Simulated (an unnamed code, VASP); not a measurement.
# SiC: VASP beside the unnamed code, part 2 of 2

Wanted: the spread between two codes on one cell, functional and k mesh. The cell is taken from a series of runs on this material, whose earlier steps may have relaxed, scaled, displaced or heated it; both programs get it as it stands.

VASP 6.6.1 and the unnamed code.

So far: Set-up; the unnamed code: zone-centre phonons, PBE, pair 1; VASP: zone-centre phonons, PBE, pair 1.

## (3) VASP: zone-centre phonons, PBE, pair 1 (continued)

Level of this step: PBE; plane waves and PAW (Si, C) (VASP).

Numbers of over 12 decimals in the logs are rounded to 6 here.

Parts of OUTCAR (step 3):

```text
ion  position               nearest neighbor table
   1  0.335  0.670  0.420-   2 1.76   2 1.76   2 1.77
   2  0.665  0.330  0.420-   1 1.76   1 1.76   1 1.77

  LATTYP: Found a base centered orthorhombic cell.
[... 3 lines left out ...]

 Subroutine GETGRP returns: Found  4 space group operations
 (whereof  2 operations were pure point group operations)

The static configuration has the point symmetry C_1h.
 The point group associated with its full space group is C_2v.

 Found     25 irreducible k-points:

   k-points           NKPTS =     25   k-points in BZ     NKDIM =     25   number of bands    NBANDS=     10

   dimension x,y,z NGX =    24 NGY =   28 NGZ =  192
   dimension x,y,z NGXF=    48 NGYF=   56 NGZF=  384

   ENCUT  =  600.0 eV  44.10 Ry    6.64 a.u.   6.00  6.14 47.53*2*pi/ulx,y,z

   NELECT =       8.0000    total number of electrons

 k-points in reciprocal lattice and weights: Automatic mesh
   0.00000000  0.00000000  0.00000000       0.012
   0.11111111  0.00000000  0.00000000       0.049
   0.22222222  0.00000000  0.00000000       0.049
   0.33333333  0.00000000  0.00000000       0.049
   0.44444444  0.00000000  0.00000000       0.049
   0.00000000  0.11111111  0.00000000       0.025
   0.11111111  0.11111111  0.00000000       0.049
   0.22222222  0.11111111  0.00000000       0.049
   0.33333333  0.11111111  0.00000000       0.049
[...]
0.00000000  0.44444444  0.00000000       0.025
   0.11111111  0.44444444  0.00000000       0.025

 dipolmoment           0.000000      0.000000      0.000000 electrons x Angstroem

 average (electrostatic) potential at core
       1 -92.1478       2 -56.5396

  Total        2.8485141      0.8855948     -0.0187981      0.0000000      0.0000000      0.0000000
  in kB       23.8051712      7.4009594     -0.1570965      0.0000000      0.0000000      0.0000000
  external PRESSURE =      10.3496780 kB  Pullay stress =       0.0000000 kB

  energy-cutoff  :      600.00
  volume of cell :      191.72
      direct lattice vectors                 reciprocal lattice vectors
     3.003730006  0.000000000  0.000000000     0.332919403  0.186444774  0.000000000
    -1.501865003  2.681759269  0.000000000     0.000000000  0.372889547  0.000000000
     0.000000000  0.000000000 23.800000000     0.000000000  0.000000000  0.042016807

 POSITION                                       TOTAL-FORCE (eV/Angst)
 -----------------------------------------------------------------------------------
      0.00000      1.79702     10.00000         0.000000     -0.000498      0.000000
      1.50187      0.88474     10.00000        -0.000000      0.000498      0.000000
 -----------------------------------------------------------------------------------
    total drift:                                0.000002     -0.000006      0.000001

 Eigenvectors and eigenvalues of the dynamical matrix
 ----------------------------------------------------

[... 27 lines left out ...]
      0.000000  1.797015 10.000000     0.000000    0.000000    0.851503
      1.501865  0.884744 10.000000     0.000000    0.000000    0.524350

 ELASTIC MODULI CONTR FROM IONIC RELAXATION (kBar)
 Direction    XX          YY          ZZ          XY          YZ          ZX
 --------------------------------------------------------------------------------
 XX        -108.3452     89.2916     -0.0134      0.0000      0.0000      0.0000
 YY          89.2916    -73.5889      0.0110      0.0000     -0.0000      0.0000
 ZZ          -0.0134      0.0110     -0.0000      0.0000      0.0000      0.0000
 XY           0.0000      0.0000      0.0000   -111.5464      0.0000      0.0000
 YZ           0.0000     -0.0000      0.0000      0.0000     -0.0000      0.0000
 ZX           0.0000      0.0000      0.0000      0.0000      0.0000      0.0000
 --------------------------------------------------------------------------------

 vacuum level on the upper side and lower side of the slab         1.412         1.412
```

The gap is read on the k-mesh alone, so it is an upper bound where the band edges lie off the mesh. Energies printed during the response cycles are not total energies of the cell.

## (4) Side by side

Known differences besides the potentials themselves: fixed occupations in the unnamed code, narrow Gaussian smearing in VASP; the unnamed code cuts the interaction across the vacuum, VASP repeats the sheet with a dipole correction (LDIPOL); the cutoff is 420 eV in the unnamed code and 600 eV in VASP. Total energies have different zeros and are not compared.

Compared:

| quantity | unnamed code | VASP | difference |
| --- | --- | --- | --- |
| optical mode 1 (cm⁻¹) | 413.8 | 420.9 | -1.70 % |
| optical mode 2 (cm⁻¹) | 1044.0 | 1043.2 | +0.07 % |
| optical mode 3 (cm⁻¹) | 1045.1 | 1044.4 | +0.06 % |

Modes are paired by rising frequency, not by their patterns, so a pair may set unlike modes beside each other; they are those without the splitting of longitudinal modes. Where the cell holds vacuum, a pressure given here is an average over it and none of the material.

## (5) the unnamed code: zone-centre phonons, PBE, pair 2

Second derivatives magnify differences that forces hide, and they need a tight electronic threshold.

The cell is taken from a series of runs on this material, whose earlier steps may have relaxed, scaled, displaced or heated it; both programs get it as it stands.

File input.yaml:

```yaml
crystal:
  lattice:
    - [3.0966288721, 0.0, 0.0]
    - [-1.5483144361, 2.6013064913, 0.0]
    - [0.0, 0.0, 23.8]
  atoms:
    - { symbol: Si, position: [0.3315025209, 0.6630050417, 0.4201680672] }
    - { symbol: C, position: [0.6684974791, 0.3369949583, 0.4201680672] }
  periodic: [true, true, false]
kpoints:
  mp_grid: { grid: [9, 9, 1] }
hamiltonian:
  xc: pbe
  pseudopotentials: { kind: paw, paw: { folder: soft_1 } }
scf:
  occupations: { method: fixed }
output:
  eigenvalues: true
phonons:
  method: dfpt
```

Run with:

```console
dft run input.yaml --threads 4 --pin off --max-ram 16384MiB --backend cpu --events-out ev --progress --plain --runs-dir out
```

Log:

```text
[...]
Crystal: 2 atoms, lattice volume = 191.716 Å³
Basis set: ecut = 420 eV, 3699 PW (Γ), exchange–correlation on 48×48×320 points (8 copies of the dense FFT grid, shifted against one another)
Bands: 8, of which v1, the nominal top of the filled ones, is band 4 counted from 1 (3 counted from 0)
Symmetry: 4 space group operations
k-points: 25 of 81 (irreducible under 2 space group operations, time reversal used)
[...]
E sigma→0 (E₀):  -886.113776 eV
Fermi energy:    -5.009882 eV
[...]
--- Band table (eV; the first three rows and the last of 25) ---
[...]
° read free of the cell's end (the report's vacuum.weakly_bound_levels)
[...]
ASR residual: 2.602e-4 → 0.000e0 eV/Å²; symmetrization residual: 1.377e-6 eV/Å²
[...]
ASR residual per site (eV/Å²): 3.97e-5 2.60e-4
  Γ frequencies (cm⁻¹): 0.00 0.00 0.00 413.81 1043.01 1046.05
[...]
[key lines of the parts left out:]
SCF converged after 9 iterations
Free energy (F): -886.113776 eV
```

The job ended after 6.3 s (4 threads of Arm Neoverse V2, shared host; peak memory 0.54 GiB).

## (6) VASP: zone-centre phonons, PBE, pair 2

The same cell, functional and mesh now go to VASP, with its own data sets.

File INCAR:

```
SYSTEM = SiC
PREC = Accurate
ENCUT = 600
EDIFF = 1E-08
NELM = 120
ISMEAR = 0
SIGMA = 0.01
LREAL = .FALSE.
ALGO = Normal
GGA = PE
NBANDS = 10
LORBIT = 11
LWAVE = .FALSE.
LCHARG = .FALSE.
ISIF = 2
LDIPOL = .TRUE.
IDIPOL = 3
DIPOL = 0.5 0.5 0.42
LVHAR = .TRUE.
IBRION = 8
LASPH = .TRUE.
GGA_COMPAT = .FALSE.
EFERMI = MIDGAP
NELMDL = -8
KPAR = 2
```

File POSCAR:

```
SiC
1.0
    3.0966288721      0.0000000000      0.0000000000
   -1.5483144361      2.6013064913      0.0000000000
    0.0000000000      0.0000000000     23.8000000000
Si C
1 1
Direct
    0.3315025209      0.6630050417      0.4201680672
    0.6684974791      0.3369949583      0.4201680672
```

File KPOINTS:

```
Automatic mesh
0
Gamma
9 9 1
0 0 0
```

Potentials, in the order of the species: Si and C (PBE family, release 64).

Run with:

```console
mpirun -np 2 vasp_std
```

Log:

```text
[... set-up lines as in an earlier step ...]
 entering main loop
       N       E                     dE             d eps       ncg     rms          rms(c)
DAV:   1     0.576090764656E+02    0.57609E+02   -0.27884E+03   500   0.586E+02
DAV:   2    -0.888217955839E+01   -0.66491E+02   -0.57164E+02   726   0.102E+02
DAV:   3    -0.169656367289E+02   -0.80835E+01   -0.80735E+01   738   0.470E+01
DAV:   4    -0.170887490840E+02   -0.12311E+00   -0.12310E+00   766   0.684E+00
[...]
DAV:  26    -0.140121719528E+02   -0.44541E-07   -0.61333E-10   692   0.119E-04    0.338E-05
DAV:  27    -0.140121719717E+02   -0.18894E-07   -0.23981E-10   584   0.632E-05    0.107E-05
DAV:  28    -0.140121719725E+02   -0.73919E-09   -0.62740E-12   650   0.199E-05
   1 F= -.14012172E+02 E0= -.14012172E+02  d E =0.000000E+00
 Linear response reoptimize wavefunctions to high precision
DAV:   1    -0.140121719721E+02    0.34038E-09    0.40321E-12   596   0.126E-05
DAV:   2    -0.140121719721E+02   -0.13642E-11    0.14133E-11   822   0.123E-06
 Linear response DOF=           6
 Linear response progress:
[...]
RMM:   9    -0.130019838316E+00    0.10809E-05   -0.79306E-11   970   0.303E-04    0.464E-05
RMM:  10    -0.130020299814E+00   -0.46150E-06   -0.17148E-09  1006   0.145E-04    0.167E-05
RMM:  11    -0.130020297424E+00    0.23904E-08   -0.11464E-08  1045   0.450E-05    0.111E-05
 first order change of Fermi-energy  -0.86263E+00
 force on displaced ion       2 direction 2 :   0.000 -33.819   0.000
 Linear response progress:
  Degree of freedom:   6/  6
       N       E                     dE             d eps       ncg     rms          rms(c)
RMM:   1    -0.135068972367E+00   -0.13507E+00    0.19276E-02  1144   0.179E+00
RMM:   2    -0.134908127072E+00    0.16085E-03   -0.12788E-03   966   0.227E-01    0.161E-01
RMM:   3    -0.135056316425E+00   -0.14819E-03   -0.52870E-04   829   0.128E-01    0.825E-02
RMM:   4    -0.135679815945E+00   -0.62350E-03   -0.33354E-04   940   0.106E-01    0.119E-02
[...]
RMM:  18    -0.135853055386E+00   -0.60073E-07    0.32623E-08  1008   0.188E-05    0.107E-06
RMM:  19    -0.135853085555E+00   -0.30169E-07    0.16295E-08   983   0.193E-05    0.272E-07
RMM:  20    -0.135853089344E+00   -0.37886E-08    0.20612E-08   987   0.172E-05    0.926E-08
 first order change of Fermi-energy   0.76132E-01
 force on displaced ion       2 direction 3 :  -0.000   0.002  -5.673
 Linear response finished
```

OUTCAR, selected parts (step 6):

```text
  Total        0.9264567      2.8050660     -0.0188331     -0.0000000      0.0000000      0.0000000
  in kB        7.7424440     23.4420739     -0.1573888     -0.0000000      0.0000000      0.0000000
  external PRESSURE =      10.3423763 kB  Pullay stress =       0.0000000 kB

 POSITION                                       TOTAL-FORCE (eV/Angst)
 -----------------------------------------------------------------------------------
      0.00000      1.72468     10.00000        -0.000000      0.000310      0.000000
      1.54831      0.87663     10.00000         0.000000     -0.000310      0.000000
 -----------------------------------------------------------------------------------
    total drift:                               -0.000002     -0.000027      0.000001

[... 1 part as in an earlier step ...]

[... 1 further part left out ...]
```

## (7) Comparison

Both answers:

| quantity | unnamed code | VASP | difference |
| --- | --- | --- | --- |
| optical mode 1 (cm⁻¹) | 413.8 | 420.9 | -1.70 % |
| optical mode 2 (cm⁻¹) | 1043.0 | 1042.2 | +0.08 % |
| optical mode 3 (cm⁻¹) | 1046.0 | 1045.5 | +0.05 % |

Modes are paired by rising frequency, not by their patterns, so a pair may set unlike modes beside each other; they are those without the splitting of longitudinal modes. Where the cell holds vacuum, a pressure given here is an average over it and none of the material.

## (8) the unnamed code: zone-centre phonons, PBE, pair 3

Second derivatives magnify differences that forces hide, and they need a tight electronic threshold.

The cell is taken from a series of runs on this material, whose earlier steps may have relaxed, scaled, displaced or heated it; both programs get it as it stands.

input.yaml, the sections that differ from step 5:

```yaml
crystal:
  lattice:
    - [3.0656625834, 0.0, 0.0]
    - [-1.5328312917, 2.6817592694, 0.0]
    - [0.0, 0.0, 23.8]
  atoms:
    - { symbol: Si, position: [0.3338760762, 0.6677521523, 0.4201680672] }
    - { symbol: C, position: [0.6661239238, 0.3322478477, 0.4201680672] }
  periodic: [true, true, false]
# kpoints, hamiltonian, scf, output, phonons: as in step 5
```

Run with:

```console
dft run input.yaml --threads 4 --pin off --max-ram 16384MiB --backend cpu --events-out ev --progress --plain --runs-dir out
```

Log:

```text
[...]
Crystal: 2 atoms, lattice volume = 195.669 Å³
Basis set: ecut = 420 eV, 3803 PW (Γ), exchange–correlation on 48×48×320 points (8 copies of the dense FFT grid, shifted against one another)
Bands: 8, of which v1, the nominal top of the filled ones, is band 4 counted from 1 (3 counted from 0)
Symmetry: 4 space group operations
k-points: 25 of 81 (irreducible under 2 space group operations, time reversal used)
[...]
E sigma→0 (E₀):  -886.152296 eV
Fermi energy:    -5.023258 eV
[...]
--- Band table (eV; the first three rows and the last of 25) ---
[...]
° read free of the cell's end (the report's vacuum.weakly_bound_levels)
[...]
ASR residual: 4.606e-4 → 0.000e0 eV/Å²; symmetrization residual: 1.572e-6 eV/Å²
[...]
ASR residual per site (eV/Å²): 1.67e-4 4.61e-4
  Γ frequencies (cm⁻¹): 0.00 0.00 0.00 422.15 1003.14 1005.25
[...]
[key lines of the parts left out:]
SCF converged after 9 iterations
Free energy (F): -886.152296 eV
```

Elapsed: 6.6 s, on 4 threads of Arm Neoverse V2, shared host; peak memory 0.54 GiB.

## (9) VASP: zone-centre phonons, PBE, pair 3

The same cell, functional and mesh now go to VASP, with its own data sets.

INCAR is that of step 6.

File POSCAR:

```
SiC
1.0
    3.0656625834      0.0000000000      0.0000000000
   -1.5328312917      2.6817592694      0.0000000000
    0.0000000000      0.0000000000     23.8000000000
Si C
1 1
Direct
    0.3338760762      0.6677521523      0.4201680672
    0.6661239238      0.3322478477      0.4201680672
```

KPOINTS is that of step 6.

Run with:

```console
mpirun -np 2 vasp_std
```

Log:

```text
[... set-up lines as in an earlier step ...]
 entering main loop
       N       E                     dE             d eps       ncg     rms          rms(c)
DAV:   1     0.551424978507E+02    0.55142E+02   -0.27258E+03   500   0.579E+02
DAV:   2    -0.921462171232E+01   -0.64357E+02   -0.56452E+02   742   0.102E+02
DAV:   3    -0.168157202361E+02   -0.76011E+01   -0.75906E+01   726   0.464E+01
DAV:   4    -0.169662478800E+02   -0.15053E+00   -0.15051E+00   758   0.753E+00
[...]
DAV:  25    -0.140503348092E+02   -0.40252E-06   -0.74277E-09   632   0.319E-04    0.984E-05
DAV:  26    -0.140503348587E+02   -0.49515E-07   -0.97731E-10   658   0.149E-04    0.533E-05
DAV:  27    -0.140503348668E+02   -0.80923E-08   -0.11686E-10   624   0.522E-05
   1 F= -.14050335E+02 E0= -.14050335E+02  d E =0.000000E+00
 Linear response reoptimize wavefunctions to high precision
DAV:   1    -0.140503348676E+02   -0.82241E-09   -0.15336E-11   598   0.275E-05
DAV:   2    -0.140503348677E+02   -0.16144E-10    0.17486E-11   748   0.471E-06
 Linear response DOF=           6
 Linear response progress:
[...]
RMM:  12    -0.128332899473E+00    0.19078E-07   -0.35572E-08  1029   0.793E-05    0.260E-06
RMM:  13    -0.128332855180E+00    0.44292E-07    0.10342E-07  1046   0.723E-05    0.297E-06
RMM:  14    -0.128332861521E+00   -0.63406E-08    0.36585E-08  1090   0.748E-05    0.138E-06
 first order change of Fermi-energy   0.18052E+01
 force on displaced ion       2 direction 2 :  -0.000 -31.099   0.000
 Linear response progress:
  Degree of freedom:   6/  6
       N       E                     dE             d eps       ncg     rms          rms(c)
RMM:   1    -0.134122942365E+00   -0.13412E+00    0.18928E-02  1132   0.179E+00
RMM:   2    -0.133963327909E+00    0.15961E-03   -0.13342E-03   958   0.230E-01    0.154E-01
RMM:   3    -0.134148569610E+00   -0.18524E-03   -0.46491E-04   837   0.122E-01    0.791E-02
RMM:   4    -0.134762304256E+00   -0.61373E-03   -0.29883E-04   934   0.101E-01    0.113E-02
[...]
RMM:  19    -0.134928031877E+00   -0.28471E-07   -0.14731E-07   999   0.722E-05    0.587E-07
RMM:  20    -0.134928053376E+00   -0.21499E-07   -0.10154E-07  1007   0.717E-05    0.213E-07
RMM:  21    -0.134928054443E+00   -0.10673E-08   -0.82906E-08  1006   0.713E-05    0.767E-07
 first order change of Fermi-energy   0.74369E-01
 force on displaced ion       2 direction 3 :  -0.000   0.000  -5.864
 Linear response finished
```

OUTCAR, selected parts (step 9):

```text
  Total        0.9017010      0.2529372     -0.0183003      0.0000000      0.0000000      0.0000000
  in kB        7.3833256      2.0711055     -0.1498468      0.0000000      0.0000000      0.0000000
  external PRESSURE =       3.1015281 kB  Pullay stress =       0.0000000 kB

 POSITION                                       TOTAL-FORCE (eV/Angst)
 -----------------------------------------------------------------------------------
      0.00000      1.79075     10.00000         0.000000     -0.000428      0.000000
      1.53283      0.89101     10.00000         0.000000      0.000428      0.000000
 -----------------------------------------------------------------------------------
    total drift:                                0.000002     -0.000132      0.000002

[... 1 part as in an earlier step ...]

[... 1 further part left out ...]
```

## (10) Side by side

Both answers:

| quantity | unnamed code | VASP | difference |
| --- | --- | --- | --- |
| optical mode 1 (cm⁻¹) | 422.1 | 428.6 | -1.49 % |
| optical mode 2 (cm⁻¹) | 1003.1 | 1002.5 | +0.06 % |
| optical mode 3 (cm⁻¹) | 1005.2 | 1004.7 | +0.06 % |

Modes are paired by rising frequency, not by their patterns, so a pair may set unlike modes beside each other; they are those without the splitting of longitudinal modes. Where the cell holds vacuum, a pressure given here is an average over it and none of the material.

## (11) Summary of results

| Property | Result |
| --- | --- |
| r.m.s. difference of the optical zone-centre modes, each program's sorted by frequency (zone-centre phonons, PBE, pair 1) | 4.2 cm⁻¹ |
| difference in optical mode 1 (zone-centre phonons, PBE, pair 1) | -1.7 % |
| r.m.s. difference of the optical zone-centre modes, each program's sorted by frequency (zone-centre phonons, PBE, pair 2) | 4.2 cm⁻¹ |
| difference in optical mode 1 (zone-centre phonons, PBE, pair 2) | -1.7 % |
| r.m.s. difference of the optical zone-centre modes, each program's sorted by frequency (zone-centre phonons, PBE, pair 3) | 3.7 cm⁻¹ |
| difference in optical mode 1 (zone-centre phonons, PBE, pair 3) | -1.5 % |

What this shows: The r.m.s. difference of the optical zone-centre modes, each program's sorted by frequency is 4.2 cm⁻¹ (zone-centre phonons, PBE, pair 1). Among the rows given in per cent, the largest difference of the zone-centre phonons, PBE, pair 1 pair is in optical mode 1, -1.7 %. What causes the difference of the zone-centre phonons, PBE, pair 1 pair stays open here. Among the rows given in per cent, the largest difference of the zone-centre phonons, PBE, pair 2 pair is in optical mode 1, -1.7 %. What causes the difference of the zone-centre phonons, PBE, pair 2 pair stays open here. Among the rows given in per cent, the largest difference of the zone-centre phonons, PBE, pair 3 pair is in optical mode 1, -1.5 %. 5 further pairs of this series are not shown here. Such differences can come from data sets, numerical settings and the points named under the comparisons, not from the functional's error against experiment.

## Correction: the dipole correction in a response run

The input of VASP's phonon run in step 6 combines linear response (IBRION = 8) with the dipole correction (LDIPOL). VASP doesn't warn of that, but in this version the combination can spoil the modes that move atoms along the normal. The modes show it: a free slab can be moved in any direction at no cost, so three of them must be zero, yet only two lie within 10 cm⁻¹ of zero.

The rerun leaves the dipole correction out. Changes to INCAR:

```diff
-LDIPOL = .TRUE.
-IDIPOL = 3
-DIPOL = 0.5 0.5 0.42
-LVHAR = .TRUE.
-KPAR = 2
+KPAR = 4
```

KPAR shares the k points among the ranks. The runs side by side:

| run | LDIPOL |
| --- | --- |
| first run | on |
| rerun | off |
| finite displacements | on |

The modes in cm⁻¹, with imaginary ones negative and each column sorted, so that a row need not be the same vibration throughout:

| no. | first run | rerun | finite displacements | unnamed code, unchanged |
| --- | --- | --- | --- | --- |
| 1 | -11.4 | -0.1 | 0.0 | 0.0 |
| 2 | -0.1 | -0.1 | 0.0 | 0.0 |
| 3 | 0.0 | 0.0 | 0.0 | 0.0 |
| 4 | 420.9 | 413.4 | 415.7 | 413.8 |
| 5 | 1042.2 | 1042.2 | 1042.4 | 1043.0 |
| 6 | 1045.5 | 1045.5 | 1045.6 | 1046.0 |

Finite displacements (IBRION = 6) are an independent check, and do work with the dipole correction. Row by row, the rerun and that check differ by at most 2.4 cm⁻¹. Differences are taken before rounding. The first run was on 2 MPI ranks of Intel Xeon Platinum 8259CL at 2.50GHz (Skylake/Cascade Lake), shared host. The new runs used another build of VASP 6.6.1, on 4 MPI ranks of AMD EPYC (Zen 3) in a virtual machine, shared host.

Other runs of this study shared this setting, and were rerun too (modes are numbered from the lowest):

| run | quantity | first | rerun |
| --- | --- | --- | --- |
| PBE phonon run, first cell vector 3.004 Å | mode 1 (cm⁻¹) | -11.5 | -0.1 |
|  | mode 4 (cm⁻¹) | 420.9 | 413.4 |
| PBE phonon run, first cell vector 3.066 Å (step 9) | mode 1 (cm⁻¹) | -10.7 | -0.1 |
|  | mode 4 (cm⁻¹) | 428.6 | 421.5 |

Row by row, the first run and the rerun differ most at no. 1 (-11.4 against -0.1 cm⁻¹). Row by row, the rerun and the unnamed code differ by at most 0.8 cm⁻¹. These values supersede the first ones. Other numbers and conclusions above still rest on the first settings, and may be off too.

[Lines on the potential files, build, host, timing and source positions are cut from VASP's logs without a mark.]

[Logs are printed without paths, hosts, clocks, repeated set-up lines and the standing remarks that a program may print on its own settings, such as how far it seeks lower states.]

[Hosts, paths, dates, database ids (printed as entryN), source tags and the programs' standing remarks are cut or masked in the printed files.]

[VASP runs that did not converge can be left out without a line of their own.]
